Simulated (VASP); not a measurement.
# As (P4_2/mnm) in VASP: a series of runs, part 2 of 2

VASP 6.6.1. The steps go on from the part before.

**4. Relaxation of cell and atoms, PBE**

This run uses another cell than the first one, of 21.53 Å³/atom.

Input file INCAR:

```
ALGO = Normal
EDIFF = 1E-6
EDIFFG = -0.04
ENCUT = 600
GGA = PE
IBRION = 2
ISIF = 3
ISMEAR = 0
LASPH = True
LCHARG = False
LREAL = False
LWAVE = False
NELM = 80
NSW = 90
PREC = Accurate
SIGMA = 0.1
```

Input file KPOINTS:

```
k-points
0
Gamma
  4 4 6
```

Input file POSCAR:

```
As
1.0
    5.2103367200      0.0000000000      0.0000000000
    0.0000000000      5.2103367200      0.0000000000
    0.0000000000      0.0000000000      3.1723584700
As
4
Direct
    0.7974080100      0.7974080100      0.0000000000
    0.2025919900      0.2025919900      0.0000000000
    0.7025919900      0.2974080100      0.5000000000
    0.2974080100      0.7025919900      0.5000000000
```

Potentials or basis: VASP PAW PBE potentials, release 64 (As).

The run is started by

```sh
cat potpaw_PBE.64/As/POTCAR > POTCAR
mpirun -np 1 vasp_std > vasp.out
```

OUTCAR:

```text
EDIFF = 1E-6
   EDIFFG = -0.04
   ENCUT = 600
   GGA = PE
   IBRION = 2
   ISIF = 3
   ISMEAR = 0
   LASPH = True
   LREAL = False
   NELM = 80
   NSW = 90
   PREC = Accurate

 ion  position               nearest neighbor table
   1  0.797  0.797  0.000-
   2  0.203  0.203  0.000-
   3  0.703  0.297  0.500-
   4  0.297  0.703  0.500-

  LATTYP: Found a simple tetragonal cell.
 ALAT       =     5.2103367200
 C/A-ratio  =     0.6088586286

  Lattice vectors:

 A1 = (   5.2103367200,   0.0000000000,   0.0000000000)
 A2 = (   0.0000000000,   5.2103367200,   0.0000000000)
 A3 = (   0.0000000000,   0.0000000000,   3.1723584700)

Analysis of symmetry for initial positions (statically):
=====================================================================
 Subroutine PRICEL returns:
 Original cell was already a primitive cell.

 Routine SETGRP: Setting up the symmetry group for a
 simple tetragonal supercell.

 Subroutine GETGRP returns: Found 16 space group operations
 (whereof  8 operations were pure point group operations)
 out of a pool of 16 trial point group operations.

The static configuration has the point symmetry D_2h.
 The point group associated with its full space group is D_4h.

Analysis of symmetry for dynamics (positions and initial velocities):
=====================================================================
 Subroutine PRICEL returns:
 Original cell was already a primitive cell.

 Routine SETGRP: Setting up the symmetry group for a
 simple tetragonal supercell.

 Subroutine GETGRP returns: Found 16 space group operations
 (whereof  8 operations were pure point group operations)
 out of a pool of 16 trial point group operations.

The dynamic configuration has the point symmetry D_2h.
 The point group associated with its full space group is D_4h.

 Subroutine INISYM returns: Found 16 space group operations
 (whereof  8 operations are pure point group operations),
 and found     1 'primitive' translations

----------------------------------------------------------------------------------------

                                     Primitive cell

  volume of cell :      86.1219

  direct lattice vectors                    reciprocal lattice vectors
     5.210336720  0.000000000  0.000000000     0.191926176  0.000000000  0.000000000
     0.000000000  5.210336720  0.000000000     0.000000000  0.191926176  0.000000000
     0.000000000  0.000000000  3.172358470     0.000000000  0.000000000  0.315222888

  length of vectors
     5.210336720  5.210336720  3.172358470     0.191926176  0.191926176  0.315222888

  position of ions in fractional coordinates (direct lattice)
     0.797408010  0.797408010  0.000000000
     0.202591990  0.202591990  0.000000000
     0.702591990  0.297408010  0.500000000
     0.297408010  0.702591990  0.500000000

  ion indices of the primitive-cell ions
   primitive index   ion index
                 1           1
                 2           2
                 3           3
                 4           4

----------------------------------------------------------------------------------------

 KPOINTS: k-points
[... 30 lines left out ...]
  0.500000  0.500000  0.000000      1.000000
[... 16 lines left out ...]
  0.500000  0.250000  0.500000      4.000000
  0.500000  0.500000  0.500000      1.000000
   k-points           NKPTS =     24   k-points in BZ     NKDIM =     24   number of bands    NBANDS=     14
   number of dos      NEDOS =    301   number of ions     NIONS =      4
   total plane-waves  NPLWV =  49392
   dimension x,y,z NGX =    42 NGY =   42 NGZ =   28
   dimension x,y,z NGXF=    84 NGYF=   84 NGZF=   56
   ions per type =               4
   NGX,Y,Z   is equivalent  to a cutoff of  13.40, 13.40, 14.67 a.u.
   NGXF,Y,Z  is equivalent  to a cutoff of  26.80, 26.80, 29.35 a.u.
 SYSTEM =  unknown system
   PREC   = accura    normal or accurate (medium, high low for compatibility)
   ISTART =      0    job   : 0-new  1-cont  2-samecut
   ICHARG =      2    charge: 1-file 2-atom 10-const
   ISPIN  =      1    spin polarized calculation?
   LNONCOLLINEAR =      F non collinear calculations
   LSORBIT =      F    spin-orbit coupling
   LASPH  =      T    aspherical Exc in radial PAW
   ENCUT  =  600.0 eV  44.10 Ry    6.64 a.u.  10.41 10.41  6.34*2*pi/ulx,y,z
   NELM   =     80;   NELMIN=  2; NELMDL= -5     # of ELM steps
   EDIFF  = 0.1E-05   stopping-criterion for ELM
   LREAL  =      F    real-space projection
   EDIFFG = -.4E-01   stopping-criterion for IOM
   NSW    =     90    number of steps for IOM
   IBRION =      2    ionic relax: 0-MD 1-quasi-New 2-CG
   NFREE  =      1    steps in history (QN), initial steepest desc. (CG)
   ISIF   =      3    stress and relaxation
   ISYM   =      2    0-nonsym 1-usesym 2-fastsym
   POTIM  = 0.5000    time-step for ionic-motion
   TEBEG  =    0.0;   TEEND  =   0.0 temperature during run
   PSTRESS=    0.0 pullay stress
   NELECT =      20.0000    total number of electrons
   NUPDOWN=      -1.0000    fix difference up-down
   EMIN   =  10.00;   EMAX   =-10.00  energy-range for DOS
   EFERMI =   0.00;   METHOD = LEGACY
   ISMEAR =     0;   SIGMA  =   0.10  broadening in eV -4-tet -1-fermi 0-gaus
   EFERMI_NEDOS =   21; number of points for ismear=-14 and -15
   IALGO  =     38    algorithm
   IMIX   =      4    mixing-type and parameters
     AMIX     =   0.40;   BMIX     =  1.00
     AMIX_MAG =   1.60;   BMIX_MAG =  1.00
  volume/ion in A,a.u.               =      21.53       145.29
  Fermi-wavevector in a.u.,A,eV,Ry     =   1.006268  1.901570 13.776916  1.012575
  Thomas-Fermi vector in A             =   2.138999
   LORBIT       =      0    0 simple, 1 ext, 2 COOP (PROOUT), +10 PAW based schemes
   GGA     = PE    functional components
   LHFCALC =     F    Hartree Fock is set to
   AEXX    =    0.0000 exact exchange contribution
   IVDW    =     0    specifies the selected vdW correction
   LEPSILON=     F    determine dielectric tensor
   LRPA    =     F    only Hartree local field effects (RPA)
 conjugate gradient relaxation of ions
 non-spin polarized calculation
 Gauss-broadening in eV      SIGMA  =   0.10
  energy-cutoff  :      600.00
  volume of cell :       86.12
 maximum number of plane-waves:      2932
 NGX is ok and might be reduce to    42
   NGX = 21   NGY = 21   NGZ = 13

--------------------------------------- Ionic step        1  -------------------------------------------

 number of electron      19.9999997 magnetization

 Free energy of the ion-electron system (eV)
  ---------------------------------------------------
  ext. energy  EPLUGINS =         0.00000000
  ---------------------------------------------------
  free energy    TOTEN  =       -16.61797675 eV

  energy without entropy =      -16.60971977  energy(sigma->0) =      -16.61384826

------------------------ aborting loop because EDIFF is reached ----------------------------------------

  FORCE on cell =-STRESS in cart. coord.  units (eV):
  Direction    XX          YY          ZZ          XY          YZ          ZX
  --------------------------------------------------------------------------------------
  -------------------------------------------------------------------------------------
  Total       -3.3479999     -3.3479999     -4.4990044      0.0000000      0.0000000      0.0000000
  in kB      -62.2848151    -62.2848151    -83.6976307      0.0000000      0.0000000      0.0000000
  external PRESSURE =     -69.4224203 kB  Pullay stress =       0.0000000 kB
[... 95 lines left out ...]
  FREE ENERGIE OF THE ION-ELECTRON SYSTEM (eV)
  ---------------------------------------------------
  free  energy   TOTEN  =       -16.8337109039 eV

  energy  without entropy=      -16.8271506687  energy(sigma->0) =      -16.83043079

[... ionic steps 4 to 9 ...]

--------------------------------------- Ionic step       10  -------------------------------------------

 number of electron      19.9999999 magnetization

------------------------ aborting loop because EDIFF is reached ----------------------------------------
[... 71 lines left out ...]
--------------------------------------- Ionic step       12  -------------------------------------------

 number of electron      19.9999999 magnetization

 Free energy of the ion-electron system (eV)
  ---------------------------------------------------
  ext. energy  EPLUGINS =         0.00000000
  ---------------------------------------------------
  free energy    TOTEN  =       -16.86134766 eV

  energy without entropy =      -16.86028676  energy(sigma->0) =      -16.86081721

 E-fermi :   6.3703     XC(G=0): -10.6896

 val. band max:        6.2033729282   @ k =   0.2500   0.2500   0.3333
 cond. band min:       6.5147927900   @ k =   0.2500   0.2500   0.5000
 fundamental gap:      0.3114198618
 Fermi energy:         6.3703086521

 k-point     1 :       0.0000    0.0000    0.0000
  band No.  band energies     occupation
      1      -8.6832      2.00000
      2      -4.8063      2.00000
      3      -4.8063      2.00000
      4      -2.7352      2.00000
      5      -0.0403      2.00000
      6       0.4243      2.00000
      7       2.9766      2.00000
      8       2.9766      2.00000
      9       7.0078      0.00000
     10       7.5636      0.00000
     11      10.6556      0.00000
     12      10.6556      0.00000
     13      11.5042      0.00000
     14      11.6050      0.00000
[... 420 lines left out ...]
  FREE ENERGIE OF THE ION-ELECTRON SYSTEM (eV)
  ---------------------------------------------------
  free  energy   TOTEN  =       -16.8613476555 eV

  energy  without entropy=      -16.8602867577  energy(sigma->0) =      -16.86081721

 reached required accuracy - stopping structural energy minimisation
```

It took 3.5 min on 1 thread of Intel Xeon Platinum 8259CL at 2.50GHz (Skylake/Cascade Lake), shared host; peak memory 0.23 GiB.

What came out:

```yaml
Free_energy: -16.8613 eV
Relaxed_volume: 19.37 Å³/atom
Relaxed_cell: a = 5.138 Å, b = 5.138 Å, c = 2.935 Å, α = 90.00°, β = 90.00°, γ = 90.00°
Space_group_after_relaxing_to_0.1_Å: P4_2/mnm (No. 136)
Energy_gained_by_relaxing: 60.8 meV/atom
Ionic_steps: 12
Pressure_after_relaxing: -0.1 GPa
Largest_force_after_relaxing: 0.032 eV/Å
```

Forces on the atoms (eV/Å):
```
As  -0.023 -0.023  0.000
As   0.023  0.023  0.000
As   0.023 -0.023  0.000
As  -0.023  0.023  0.000
```

Step by step:
```
step  energy change (eV)  largest force (eV/Å)  pressure (GPa)  volume (Å³)
   1              0.0000                0.0914           -6.94        86.12
   2             -0.1967                0.1246            2.93        75.00
   3             -0.2157                0.1165            0.25        77.30
   4             -0.2261                0.1007            0.27        77.23
   5             -0.2283                0.0855            0.29        77.20
   6             -0.2363                0.0505            0.29        77.13
   7             -0.2378                0.0279            0.59        76.97
   8             -0.2424                0.0354            0.37        77.06
   9             -0.2427                0.0329            0.42        77.04
  10             -0.2427                0.0335            0.41        77.04
  11             -0.2430                0.0305           -0.41        77.80
  12             -0.2434                0.0319           -0.06        77.47
```

Final structure:
```xyz
4
Lattice="5.1380 0.0000 0.0000 0.0000 5.1380 0.0000 0.0000 0.0000 2.9347" Properties=species:S:1:pos:R:3 pbc="T T T"
As    4.0809    4.0809    0.0000
As    1.0571    1.0571    0.0000
As    3.6261    1.5119    1.4673
As    1.5119    3.6261    1.4673
```

Levels at points of the mesh, in eV from the Fermi level:
```csv
k point,band 7,band 8,band 9,band 10,band 11,band 12,band 13,band 14
"(0.00, 0.00, 0.00)",-3.39,-3.39,0.64,1.19,4.29,4.29,5.13,5.23
"(0.50, 0.00, 0.00)",-1.77,-1.77,1.25,1.25,2.37,2.37,4.48,4.48
"(0.50, 0.50, 0.00)",-1.30,-1.30,-0.65,-0.65,0.81,0.81,3.33,3.33
"(0.00, 0.00, 0.50)",-3.77,-3.77,-2.21,-2.21,-1.40,-1.40,0.32,0.32
"(0.50, 0.00, 0.50)",-4.12,-4.12,-2.07,-2.07,-1.04,-1.04,1.25,1.25
"(0.50, 0.50, 0.50)",-6.03,-6.03,1.43,1.43,1.77,1.77,1.78,1.78
```

Caveat: the highest band isn't always empty, so the run may have too few bands.

**5. Relaxation of cell and atoms, PBE**

Input file INCAR:

```
SYSTEM = As
  PREC = Accurate
  ENCUT = 600
  EDIFF = 1E-7
  ISMEAR = 0
  SIGMA = 0.1
  LREAL = .FALSE.
  LASPH = .TRUE.
  NELM = 80
  ALGO = Normal
  ISIF = 3
  LWAVE = .FALSE.
  LCHARG = .FALSE.
  GGA = PE
  IBRION = 2
  NSW = 100
  EDIFFG = -0.01
```

Input file KPOINTS:

```
regular mesh
0
G
  10 10 16
  0 0 0
```

Input file POSCAR:

```
As
1.0
    5.0823570639      0.0000000000      0.0000000000
    0.0000000000      5.0823570639      0.0000000000
    0.0000000000      0.0000000000      2.9988864026
As
4
Direct
    0.7874449496      0.7874449496      0.0000000000
    0.2125550504      0.2125550504      0.0000000000
    0.7125550504      0.2874449496      0.5000000000
    0.2874449496      0.7125550504      0.5000000000
```

The run is started by

```sh
cat potpaw_PBE.64/As/POTCAR > POTCAR
mpirun -np 1 vasp_std > vasp.out
```

It took 41 min on 1 thread of Intel Xeon Platinum 8259CL at 2.50GHz (Skylake/Cascade Lake), shared host; peak memory 0.38 GiB.

Results (log left out):

```yaml
Free_energy: -16.9337 eV
Relaxed_volume: 19.09 Å³/atom
Relaxed_cell: a = 4.774 Å, b = 4.774 Å, c = 3.350 Å, α = 90.00°, β = 90.00°, γ = 90.00°
Space_group_after_relaxing_to_0.1_Å: Im-3m (No. 229)
Energy_gained_by_relaxing: 47.9 meV/atom
Ionic_steps: 35
Pressure_after_relaxing: 0.0 GPa
Band_gap_on_the_k_mesh: zero (bands 10 and 11 overlap by 3.74 eV)
```

Forces in eV/Å, atoms in the order of the input:
```
As   0.002  0.002  0.000
As  -0.002 -0.002  0.000
As  -0.002  0.002  0.000
As   0.002 -0.002  0.000
```

Stress tensor (GPa, compression positive):
```
 0.06  0.00  0.00
 0.00  0.06  0.00
 0.00  0.00 -0.08
```

Step by step:
```csv
step,energy change (eV),largest force (eV/Å),pressure (GPa),volume (Å³)
1,0.0000,0.1509,-0.19,77.46
2,-0.0048,0.1506,0.03,77.21
3,-0.0180,0.1486,0.72,76.44
4,-0.0362,0.1389,2.22,74.92
5,-0.0170,0.0818,6.03,71.90
6,-0.0391,0.1256,3.22,74.03
7,-0.0401,0.1247,3.22,74.02
8,-0.0428,0.1218,3.22,74.01
9,-0.0482,0.1160,3.22,73.99
10,-0.0581,0.1044,3.23,73.93
11,-0.0765,0.0807,3.31,73.82
12,-0.1115,0.0290,3.48,73.56
13,-0.1212,0.0918,4.18,72.96
14,-0.1275,0.0476,3.86,73.18
15,-0.1588,0.0543,1.90,74.69
16,-0.1715,0.0628,-0.50,76.79
17,-0.1716,0.0621,-0.28,76.59
18,-0.1747,0.0620,-0.24,76.55
19,-0.1813,0.0620,-0.08,76.43
20,-0.1824,0.0607,0.35,76.15
21,-0.1826,0.0610,0.28,76.19
22,-0.1830,0.0617,0.09,76.31
23,-0.1837,0.0593,-0.02,76.41
24,-0.1851,0.0522,-0.34,76.70
25,-0.1855,0.0381,-0.96,77.28
26,-0.1857,0.0432,-0.74,77.07
27,-0.1860,0.0424,-0.73,77.06
28,-0.1866,0.0402,-0.69,77.02
29,-0.1878,0.0355,-0.60,76.94
30,-0.1897,0.0260,-0.44,76.78
31,-0.1916,0.0060,-0.09,76.46
32,-0.1917,0.0012,0.00,76.38
33,-0.1917,0.0020,-0.02,76.39
34,-0.1917,0.0022,-0.01,76.38
35,-0.1918,0.0025,0.01,76.36
```

Final structure:
```yaml
crystal:
  lattice:
    - [4.77398, 0.00000, 0.00000]
    - [0.00000, 4.77398, 0.00000]
    - [0.00000, 0.00000, 3.35040]
  atoms:
    - { symbol: As, position: [0.74958, 0.74958, 0.00000] }
    - { symbol: As, position: [0.25042, 0.25042, 0.00000] }
    - { symbol: As, position: [0.75042, 0.24958, 0.50000] }
    - { symbol: As, position: [0.24958, 0.75042, 0.50000] }
```

Levels at points of the mesh, in eV from the Fermi level:
```
           k point  band 8  band 9  band 10  band 11  band 12  band 13
(0.00, 0.00, 0.00)   -2.23   -2.08     2.03     2.03     3.70     3.77
(0.50, 0.00, 0.00)   -0.58   -0.50    -0.50     0.77     0.77     3.49
(0.50, 0.50, 0.00)   -0.13    0.77     0.77     0.77     0.77     0.91
(0.00, 0.00, 0.50)   -3.15   -3.15    -3.15    -0.22    -0.22     0.81
(0.50, 0.00, 0.50)   -4.02   -1.73    -1.73    -1.72    -1.72     3.10
(0.50, 0.50, 0.50)   -6.43    1.94     1.94     1.94     1.94     4.33
```

**6. Overview**

```tsv
task	cell	k mesh	cutoff (eV)	gap on the mesh (eV)	pressure (GPa)	relaxed volume (Å³/atom)	largest force (eV/Å)
single point	a = 5.082, b = 5.082, c = 2.999 Å, 4 atoms, atomic positions A	4 × 4 × 6	520	none	0.0	-	0.03
single point	a = 5.210, b = 5.210, c = 3.172 Å, 4 atoms, atomic positions B	4 × 4 × 6	520	none	-6.9	-	0.09
relaxation of cell and atoms	relaxed from a = 5.210, b = 5.210, c = 3.172 Å, 4 atoms, atomic positions B	4 × 4 × 6	600	-	-0.1	19.37	0.03
relaxation of cell and atoms	relaxed from a = 5.082, b = 5.082, c = 2.999 Å, 4 atoms, atomic positions A	10 × 10 × 16	600	none	0.0	19.09	-
```

Alike in all rows: level PBE; potentials or basis VASP PAW PBE potentials, release 64 (As); no spin polarisation; smearing gaussian 0.1 eV.

Caveats: the cell stands under tension (at least some runs); the highest band isn't always empty, so the run may have too few bands (at least some runs).

Total energies depend on the potentials used, so only differences within one code and one set of settings carry meaning.

Refining the calculation:

There is a warning in the output of one of the VASP runs behind these results (As, PBE, 4×4×6 mesh):

```
Your highest band is occupied at some k-points! Unless you are
performing a calculation for an insulator or semiconductor, without
unoccupied bands, you have included TOO FEW BANDS!! Please increase
the parameter NBANDS in file INCAR to ensure that the highest band
is unoccupied at all k-points. It is always recommended to include
a few unoccupied bands to accelerate the convergence of
molecular-dynamics runs (even for insulators or semiconductors),
since the presence of unoccupied bands improves wavefunction
prediction and helps to suppress 'band-crossings'.
```

With 14 bands the highest one wasn't always empty. A run without an empty band can't tell whether further states should be occupied, and if they should, its results are off.

So the calculation was run again with this line in the INCAR, and nothing else changed:

```
NBANDS = 20
```

The warning no longer appears.

|  | first run | second run |
| --- | --- | --- |
| energy per atom, σ → 0 (eV) | -4.2152 | -4.2152 |
| relaxed volume per atom (Å³) | 19.37 | 19.37 |
| relaxed length of the first cell vector (Å) | 5.138 | 5.138 |
| relaxed length of the third cell vector (Å) | 2.935 | 2.935 |

Here the values hardly move, which could only be known by checking.

Both runs used VASP 6.6.1, the later one in a build with local bug fixes. The second took 106 s on one core of an Intel Xeon 6975P-C, on a shared host.
